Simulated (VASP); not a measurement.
# AlAs5 (P-62m) in VASP: further runs

The runs below take AlAs5 through relaxation of cell and atoms, single point, with PBE.

Program: VASP 6.6.1. These are calculated values, not measurements. Logs are shortened: lines on timing, memory, paths and dates and some standing lists are left out, and cuts for length are marked.

### Step 1. The cell of the first run

The structure is hexagonal, space group P-62m (No. 189). The conventional cell has a = 6.074 Å, b = 6.074 Å, c = 5.633 Å, α = 90.00°, β = 90.00°, γ = 120.00°. Al (site symmetry -62m) has 12 As at 3.43 to 3.51 Å within 4.5 Å. Within 4.6 Å of As (site symmetry -6) lie 9 As at 3.49 to 3.51 Å and 3 Al at 3.51 Å. Within 4.5 Å of As (site symmetry m2m) lie 10 As at 3.39 to 3.57 Å and 2 Al at 3.43 Å.

The cell was generated, and may not be a known phase.

### Step 2. Relaxation of cell and atoms, PBE

Contents of INCAR:

```
PREC = Accurate
ENCUT = 500
EDIFF = 1E-7
ISMEAR = 0
SIGMA = 0.2
LREAL = False
LASPH = True
NELM = 120
ALGO = Normal
ISIF = 3
LWAVE = False
LCHARG = False
GGA = PE
IBRION = 2
NSW = 36
EDIFFG = -0.08
GGA_COMPAT = False
NELMIN = 4
```

Contents of KPOINTS:

```
Automatic mesh
0
Gamma
  3 3 3
```

Contents of POSCAR:

```
AlAs5
1.0
    6.0735559200      0.0000000000      0.0000000000
   -3.0367779600      5.2598537200      0.0000000000
    0.0000000000      0.0000000000      5.6331471400
Al As
1 5
Direct
    0.0000000000      0.0000000000      0.5000000000
    0.3333333300      0.6666666700      0.5000000000
    0.0000000000      0.6781889800      0.0000000000
    0.6781889800      0.0000000000      0.0000000000
    0.3218110200      0.3218110200      0.0000000000
    0.6666666700      0.3333333300      0.5000000000
```

Potentials or basis: VASP PAW PBE potentials, release 64 (Al, As).

Command:

```console
> cat potpaw_PBE.64/Al/POTCAR potpaw_PBE.64/As/POTCAR > POTCAR
> mpirun -np 1 vasp_std > vasp.out
```

OUTCAR:

```text
PREC = Accurate
   ENCUT = 500
   EDIFF = 1E-7
   ISMEAR = 0
   LREAL = False
   LASPH = True
   NELM = 120
   ISIF = 3
   GGA = PE
   IBRION = 2
   NSW = 36
   EDIFFG = -0.08
   NELMIN = 4

 ion  position               nearest neighbor table
   1  0.000  0.000  0.500-
   2  0.333  0.667  0.500-
   3  0.000  0.678  0.000-
   4  0.678  0.000  0.000-
   5  0.322  0.322  0.000-
   6  0.667  0.333  0.500-

  LATTYP: Found a hexagonal cell.
 ALAT       =     6.0735559200
 C/A-ratio  =     0.9274874907

  Lattice vectors:

 A1 = (   6.0735559200,   0.0000000000,   0.0000000000)
 A2 = (  -3.0367779600,   5.2598537200,   0.0000000000)
 A3 = (   0.0000000000,   0.0000000000,   5.6331471400)

Analysis of symmetry for initial positions (statically):
=====================================================================
 Subroutine PRICEL returns:
 Original cell was already a primitive cell.

 Routine SETGRP: Setting up the symmetry group for a
 hexagonal supercell.

 Subroutine GETGRP returns: Found 12 space group operations
 (whereof 12 operations were pure point group operations)
 out of a pool of 24 trial point group operations.

The static configuration has the point symmetry D_3h.

Analysis of symmetry for dynamics (positions and initial velocities):
=====================================================================
 Subroutine PRICEL returns:
 Original cell was already a primitive cell.

 Routine SETGRP: Setting up the symmetry group for a
 hexagonal supercell.

 Subroutine GETGRP returns: Found 12 space group operations
 (whereof 12 operations were pure point group operations)
 out of a pool of 24 trial point group operations.

The dynamic configuration has the point symmetry D_3h.

 Subroutine INISYM returns: Found 12 space group operations
 (whereof 12 operations are pure point group operations),
 and found     1 'primitive' translations

----------------------------------------------------------------------------------------

                                     Primitive cell

  volume of cell :     179.9566

  direct lattice vectors                    reciprocal lattice vectors
     6.073555920  0.000000000  0.000000000     0.164648192  0.095059678  0.000000000
    -3.036777960  5.259853720  0.000000000     0.000000000  0.190119356  0.000000000
     0.000000000  0.000000000  5.633147140     0.000000000  0.000000000  0.177520660

  length of vectors
     6.073555920  6.073555922  5.633147140     0.190119356  0.190119356  0.177520660

  position of ions in fractional coordinates (direct lattice)
     0.000000000  0.000000000  0.500000000
     0.333333330  0.666666670  0.500000000
     0.000000000  0.678188980  0.000000000
     0.678188980  0.000000000  0.000000000
     0.321811020  0.321811020  0.000000000
     0.666666670  0.333333330  0.500000000

  ion indices of the primitive-cell ions
   primitive index   ion index
                 1           1
                 2           2
                 3           3
                 4           4
                 5           5
                 6           6

----------------------------------------------------------------------------------------

 KPOINTS: Automatic mesh

Automatic generation of k-mesh.
 Grid dimensions read from file:
 generate k-points for:    3    3    3

 Generating k-lattice:

  Cartesian coordinates                     Fractional coordinates (reciprocal lattice)
     0.054882731  0.031686559  0.000000000     0.333333333  0.000000000  0.000000000
     0.000000000  0.063373119  0.000000000     0.000000000  0.333333333  0.000000000
     0.000000000  0.000000000  0.059173553     0.000000000  0.000000000  0.333333333

  Length of vectors
     0.063373119  0.063373119  0.059173553

  Shift w.r.t. Gamma in fractional coordinates (k-lattice)
     0.000000000  0.000000000  0.000000000

 Subroutine IBZKPT returns following result:
 ===========================================

 Found      6 irreducible k-points:

 Following reciprocal coordinates:
            Coordinates               Weight
  0.000000  0.000000  0.000000      1.000000
  0.333333 -0.000000  0.000000      6.000000
  0.333333  0.333333  0.000000      2.000000
  0.000000  0.000000  0.333333      2.000000
  0.333333 -0.000000  0.333333     12.000000
  0.333333  0.333333  0.333333      4.000000
   k-points           NKPTS =      6   k-points in BZ     NKDIM =      6   number of bands    NBANDS=     18
   number of dos      NEDOS =    301   number of ions     NIONS =      6
   total plane-waves  NPLWV =  96768
   dimension x,y,z NGX =    48 NGY =   48 NGZ =   42
   dimension x,y,z NGXF=    96 NGYF=   96 NGZF=   84
   ions per type =               1   5
   NGX,Y,Z   is equivalent  to a cutoff of  13.14, 13.14, 12.40 a.u.
   NGXF,Y,Z  is equivalent  to a cutoff of  26.28, 26.28, 24.79 a.u.
 SYSTEM =  unknown system
   PREC   = accura    normal or accurate (medium, high low for compatibility)
   ISTART =      0    job   : 0-new  1-cont  2-samecut
   ICHARG =      2    charge: 1-file 2-atom 10-const
   ISPIN  =      1    spin polarized calculation?
   LNONCOLLINEAR =      F non collinear calculations
   LSORBIT =      F    spin-orbit coupling
   LASPH  =      T    aspherical Exc in radial PAW
   ENCUT  =  500.0 eV  36.75 Ry    6.06 a.u.  11.07 11.07 10.27*2*pi/ulx,y,z
   NELM   =    120;   NELMIN=  4; NELMDL= -5     # of ELM steps
   EDIFF  = 0.1E-06   stopping-criterion for ELM
   LREAL  =      F    real-space projection
   EDIFFG = -.8E-01   stopping-criterion for IOM
   NSW    =     36    number of steps for IOM
   IBRION =      2    ionic relax: 0-MD 1-quasi-New 2-CG
   NFREE  =      1    steps in history (QN), initial steepest desc. (CG)
   ISIF   =      3    stress and relaxation
   ISYM   =      2    0-nonsym 1-usesym 2-fastsym
   POTIM  = 0.5000    time-step for ionic-motion
   TEBEG  =    0.0;   TEEND  =   0.0 temperature during run
   PSTRESS=    0.0 pullay stress
   NELECT =      28.0000    total number of electrons
   NUPDOWN=      -1.0000    fix difference up-down
   EMIN   =  10.00;   EMAX   =-10.00  energy-range for DOS
   EFERMI =   0.00;   METHOD = LEGACY
   ISMEAR =     0;   SIGMA  =   0.20  broadening in eV -4-tet -1-fermi 0-gaus
   EFERMI_NEDOS =   21; number of points for ismear=-14 and -15
   IALGO  =     38    algorithm
   IMIX   =      4    mixing-type and parameters
     AMIX     =   0.40;   BMIX     =  1.00
     AMIX_MAG =   1.60;   BMIX_MAG =  1.00
  volume/ion in A,a.u.               =      29.99       202.40
  Fermi-wavevector in a.u.,A,eV,Ry     =   0.880518  1.663938 10.548760  0.775312
  Thomas-Fermi vector in A             =   2.000889
   LORBIT       =      0    0 simple, 1 ext, 2 COOP (PROOUT), +10 PAW based schemes
   GGA     = PE    functional components
   LHFCALC =     F    Hartree Fock is set to
   AEXX    =    0.0000 exact exchange contribution
   IVDW    =     0    specifies the selected vdW correction
   LEPSILON=     F    determine dielectric tensor
   LRPA    =     F    only Hartree local field effects (RPA)
 conjugate gradient relaxation of ions
 non-spin polarized calculation
 Gauss-broadening in eV      SIGMA  =   0.20
  energy-cutoff  :      500.00
  volume of cell :      179.96
 maximum number of plane-waves:      4593
 NGX is ok and might be reduce to    48
   NGX = 23   NGY = 23   NGZ = 21

--------------------------------------- Ionic step        1  -------------------------------------------

 number of electron      28.0000000 magnetization

 Free energy of the ion-electron system (eV)
  ---------------------------------------------------
  ext. energy  EPLUGINS =         0.00000000
  ---------------------------------------------------
  free energy    TOTEN  =       -20.68682410 eV

  energy without entropy =      -20.58969009  energy(sigma->0) =      -20.63825710

 E-fermi :   2.3168     XC(G=0):  -8.7446

 val. band max:        2.2912764706   @ k =   0.0000   0.0000   0.0000
 cond. band min:       2.5233318401   @ k =   0.3333   0.3333   0.0000
 fundamental gap:      0.2320553695
 Fermi energy:         2.3168127151

 k-point     1 :       0.0000    0.0000    0.0000
  band No.  band energies     occupation
      1      -9.3833      2.00000
      2      -7.4340      2.00000
      3      -7.0655      2.00000
      4      -7.0655      2.00000
      5      -6.9773      2.00000
      6      -1.4403      2.00000
[... 10 lines left out ...]
     17       2.2913      1.14330
     18       2.2913      1.14329
[... 216 lines left out ...]
  FREE ENERGIE OF THE ION-ELECTRON SYSTEM (eV)
  ---------------------------------------------------
  free  energy   TOTEN  =       -25.0102472117 eV

  energy  without entropy=      -24.9222521174  energy(sigma->0) =      -24.96624966

[... ionic steps 4 to 8 ...]

--------------------------------------- Ionic step        9  -------------------------------------------

 number of electron      27.9999997 magnetization

------------------------ aborting loop because EDIFF is reached ----------------------------------------

  FORCE on cell =-STRESS in cart. coord.  units (eV):
  Direction    XX          YY          ZZ          XY          YZ          ZX
  --------------------------------------------------------------------------------------
  -------------------------------------------------------------------------------------
  Total        0.3914657      0.3914657     -1.3588966      0.0000000      0.0000000      0.0000000
  in kB        5.4853196      5.4853196    -19.0412165      0.0000000      0.0000000      0.0000000
  external PRESSURE =      -2.6901924 kB  Pullay stress =       0.0000000 kB
[... 65 lines left out ...]
  energy  without entropy=      -25.2732481281  energy(sigma->0) =      -25.30654374

--------------------------------------- Ionic step       11  -------------------------------------------

 number of electron      27.9999999 magnetization

 Free energy of the ion-electron system (eV)
  ---------------------------------------------------
  ext. energy  EPLUGINS =         0.00000000
  ---------------------------------------------------
  free energy    TOTEN  =       -25.34211743 eV

  energy without entropy =      -25.27539331  energy(sigma->0) =      -25.30875537

 E-fermi :   6.4367     XC(G=0): -10.5198

 val. band max:        6.2126538453   @ k =   0.0000   0.0000   0.0000
 cond. band min:       6.4668621049   @ k =   0.3333  -0.0000   0.3333
 fundamental gap:      0.2542082596
 Fermi energy:         6.4367193748

 k-point     1 :       0.0000    0.0000    0.0000
  band No.  band energies     occupation
      1      -8.3517      2.00000
      2      -4.9298      2.00000
      3      -2.6918      2.00000
      4      -2.6918      2.00000
      5      -2.4822      2.00000
      6      -0.0282      2.00000
[... 10 lines left out ...]
     17       5.7952      1.99999
     18       6.2127      1.88689
[... 136 lines left out ...]
  FREE ENERGIE OF THE ION-ELECTRON SYSTEM (eV)
  ---------------------------------------------------
  free  energy   TOTEN  =       -25.3421174285 eV

  energy  without entropy=      -25.2753933109  energy(sigma->0) =      -25.30875537

 reached required accuracy - stopping structural energy minimisation
```

Run time: 6.5 min. Hardware: 1 thread of Intel Xeon (Emerald Rapids), shared host; peak memory 0.31 GiB.

Results:

* Free energy: -25.3421 eV
* Relaxed volume: 19.19 Å³/atom
* Relaxed cell: a = 5.100 Å, b = 5.100 Å, c = 5.112 Å, α = 90.00°, β = 90.00°, γ = 120.00°
* Space group after relaxing (to 0.1 Å): P-62m (No. 189)
* Energy gained by relaxing: 775.9 meV/atom
* Ionic steps: 11
* Pressure after relaxing: -0.2 GPa
* Largest force after relaxing: 0.042 eV/Å

Forces in eV/Å, atoms in the order of the input:
```
Al   0.000  0.000  0.000
As   0.000  0.000  0.000
As  -0.021  0.037  0.000
As   0.042  0.000  0.000
As  -0.021 -0.037  0.000
As   0.000  0.000  0.000
```

Step by step:
| step | energy change (eV) | largest force (eV/Å) | pressure (GPa) | volume (Å³) |
| --- | --- | --- | --- | --- |
| 1 | 0.0000 | 0.6200 | -13.22 | 179.96 |
| 2 | -4.1215 | 0.6206 | -5.65 | 122.91 |
| 3 | -4.3234 | 0.4983 | -0.76 | 113.57 |
| 4 | -4.3268 | 0.4677 | 0.18 | 112.12 |
| 5 | -4.5163 | 0.4554 | 1.26 | 110.71 |
| 6 | -4.5744 | 0.3691 | 2.42 | 109.65 |
| 7 | -4.5751 | 0.3458 | 2.69 | 109.44 |
| 8 | -4.6272 | 0.3261 | -0.51 | 114.83 |
| 9 | -4.6275 | 0.3278 | -0.27 | 114.34 |
| 10 | -4.6530 | 0.1298 | -0.27 | 114.94 |
| 11 | -4.6553 | 0.0424 | -0.22 | 115.17 |

Final structure:
```
Al As
1.0
     5.10037    0.00000    0.00000
    -2.55019    4.41705    0.00000
     0.00000    0.00000    5.11210
Al As
1 5
Cartesian
  5.1004 0.0000 2.5561
  0.0000 2.9447 2.5561
  -1.8006 3.1187 0.0000
  3.6012 0.0000 0.0000
  0.7496 1.2983 5.1121
  2.5502 1.4724 2.5561
```

Caveat: the k points lie up to 0.47 Å⁻¹ apart in the final cell; the volume moved by over 15 % at a fixed basis, so the end points are rough; the highest band isn't always empty, so the run may have too few bands; the relaxation stopped at a loose force limit of 0.08 eV/Å, so its end isn't a converged minimum.

### Step 3. Single point, PBE

This run uses another cell than the first one, of 20.33 Å³/atom.

Contents of INCAR:

```
SYSTEM = AlAs5
PREC = Accurate
ENCUT = 500
EDIFF = 1E-6
ISMEAR = 0
SIGMA = 0.2
LREAL = .False.
LASPH = .True.
NELM = 120
ALGO = Normal
ISIF = 2
LWAVE = .False.
LCHARG = .False.
GGA = PE
NBANDS = 23
GGA_COMPAT = .False.
```

Contents of KPOINTS:

```
Automatic mesh
0
Gamma
  3 3 4
  0 0 0
```

Contents of POSCAR:

```
AlAs5
1.0
    6.3014274667     -0.0000000031      0.0000000000
   -3.1507137306      5.4571962678      0.0000000000
    0.0000000000      0.0000000000      3.5467149619
Al As
1 5
Direct
    0.0000000000      0.0000000000      0.0000000000
    0.0000000000      0.6767874597      0.5000000000
    0.6767874597      0.0000000000      0.5000000000
    0.3232125403      0.3232125403      0.5000000000
    0.6666666667      0.3333333333      0.0000000000
    0.3333333333      0.6666666667      0.0000000000
```

Potentials or basis: VASP PAW PBE potentials, release 64 (Al, As).

Command:

```console
> cat potpaw_PBE.64/Al/POTCAR potpaw_PBE.64/As/POTCAR > POTCAR
> mpirun -np 1 vasp_std > vasp.out
```

OUTCAR:

```text
SYSTEM = AlAs5
   PREC = Accurate
   ENCUT = 500
   EDIFF = 1E-6
   ISMEAR = 0
   LREAL = .False.
   LASPH = .True.
   NELM = 120
   ISIF = 2
   GGA = PE

 ion  position               nearest neighbor table
   1  0.000  0.000  0.000-   2 2.70   2 2.70   3 2.70   3 2.70   4 2.70   4 2.70
   2  0.000  0.677  0.500-   1 2.70   1 2.70   6 2.77   6 2.77   5 2.77   5 2.77
   3  0.677  0.000  0.500-   1 2.70   1 2.70   5 2.77   5 2.77   6 2.77   6 2.77
   4  0.323  0.323  0.500-   1 2.70   1 2.70   6 2.77   6 2.77   5 2.77   5 2.77
   5  0.667  0.333  0.000-   3 2.77   3 2.77   2 2.77   2 2.77   4 2.77   4 2.77
[... 425 lines left out ...]
  -------------------------------------------------------------------------------------
  Total        0.1668533      0.1668533      0.0266558      0.0000000      0.0000000      0.0000000
  in kB        2.1918491      2.1918491      0.3501611      0.0000000      0.0000000      0.0000000
  external PRESSURE =       1.5779531 kB  Pullay stress =       0.0000000 kB

 VOLUME and BASIS-vectors are now :
 -----------------------------------------------------------------------------
  energy-cutoff  :      500.00
  volume of cell :      121.96
      direct lattice vectors                 reciprocal lattice vectors
     6.301427467 -0.000000003  0.000000000     0.158694202  0.091622140  0.000000000
    -3.150713731  5.457196268  0.000000000     0.000000000  0.183244280  0.000000000
     0.000000000  0.000000000  3.546714962     0.000000000  0.000000000  0.281951048

 POSITION                                       TOTAL-FORCE (eV/Angst)
 -----------------------------------------------------------------------------------
      0.00000      0.00000      0.00000         0.000000     -0.000000     -0.000000
     -2.13236      3.69336      1.77336         0.021650     -0.037498      0.000000
      4.26473     -0.00000      1.77336        -0.043299      0.000000      0.000000
      1.01835      1.76383      1.77336         0.021650      0.037498     -0.000000
      3.15071      1.81907      0.00000        -0.000000     -0.000000     -0.000000
      0.00000      3.63813      0.00000         0.000000     -0.000000     -0.000000
 -----------------------------------------------------------------------------------
    total drift:                                0.000000      0.000000      0.000000

  FREE ENERGIE OF THE ION-ELECTRON SYSTEM (eV)
  ---------------------------------------------------
  free  energy   TOTEN  =       -25.9771544518 eV

  energy  without entropy=      -25.9137852945  energy(sigma->0) =      -25.94546987
```

Run time: 14 s. Hardware: 1 thread of Intel Xeon 8481C, shared host; peak memory 0.23 GiB.

What came out:

```
Free energy            : -25.9772 eV
Pressure               : 0.2 GPa
Largest force          : 0.043 eV/Å
Band gap on the k mesh : zero (bands 14 and 15 overlap by 1.09 eV)
```

Forces in eV/Å, atoms in the order of the input:
```
Al   0.000  0.000  0.000
As   0.022 -0.037  0.000
As  -0.043  0.000  0.000
As   0.022  0.037  0.000
As   0.000  0.000  0.000
As   0.000  0.000  0.000
```

Stress tensor (GPa, compression positive):
```
0.22 0.00 0.00
0.00 0.22 0.00
0.00 0.00 0.04
```

Levels at points of the mesh, in eV from the Fermi level:
```
           k point  band 11  band 12  band 13  band 14  band 15  band 16  band 17  band 18
(0.00, 0.00, 0.00)    -0.71     0.63     0.63     0.69     1.48     2.01     2.01     2.79
(0.00, 0.00, 0.50)    -2.60    -2.60    -2.04    -2.04     1.28     1.28     2.33     2.49
```

Caveat: the k points lie up to 0.44 Å⁻¹ apart, too coarse for converged energies and pressures of a metal.

The gap in the log of VASP goes by the Fermi energy; the results here count the filled bands.

A closer look at the VASP input:

There is a warning in the output of one of the VASP runs behind these results (AlAs5, PBE, 3×3×3 mesh):

```
Your highest band is occupied at some k-points! Unless you are
performing a calculation for an insulator or semiconductor, without
unoccupied bands, you have included TOO FEW BANDS!! Please increase
the parameter NBANDS in file INCAR to ensure that the highest band
is unoccupied at all k-points. It is always recommended to include
a few unoccupied bands to accelerate the convergence of
molecular-dynamics runs (even for insulators or semiconductors),
since the presence of unoccupied bands improves wavefunction
prediction and helps to suppress 'band-crossings'.
```

With 18 bands the highest one wasn't always empty. A run without an empty band can't tell whether further states should be occupied, and if they should, its results are off.

The run was repeated with this line in the INCAR, all else as before:

```
NBANDS = 26
```

The warning no longer appears.

|  | first run | second run |
| --- | --- | --- |
| energy per atom, σ → 0 (eV) | -4.2181 | -4.2181 |
| relaxed volume per atom (Å³) | 19.19 | 19.20 |
| relaxed length of the first cell vector (Å) | 5.100 | 5.101 |
| relaxed length of the third cell vector (Å) | 5.112 | 5.112 |

Here the values hardly move, which could only be known by checking.

Both runs used VASP 6.6.1, the later one in a build with local bug fixes. The second took 174 s on one core of an Intel Xeon 6975P-C, on a shared host.
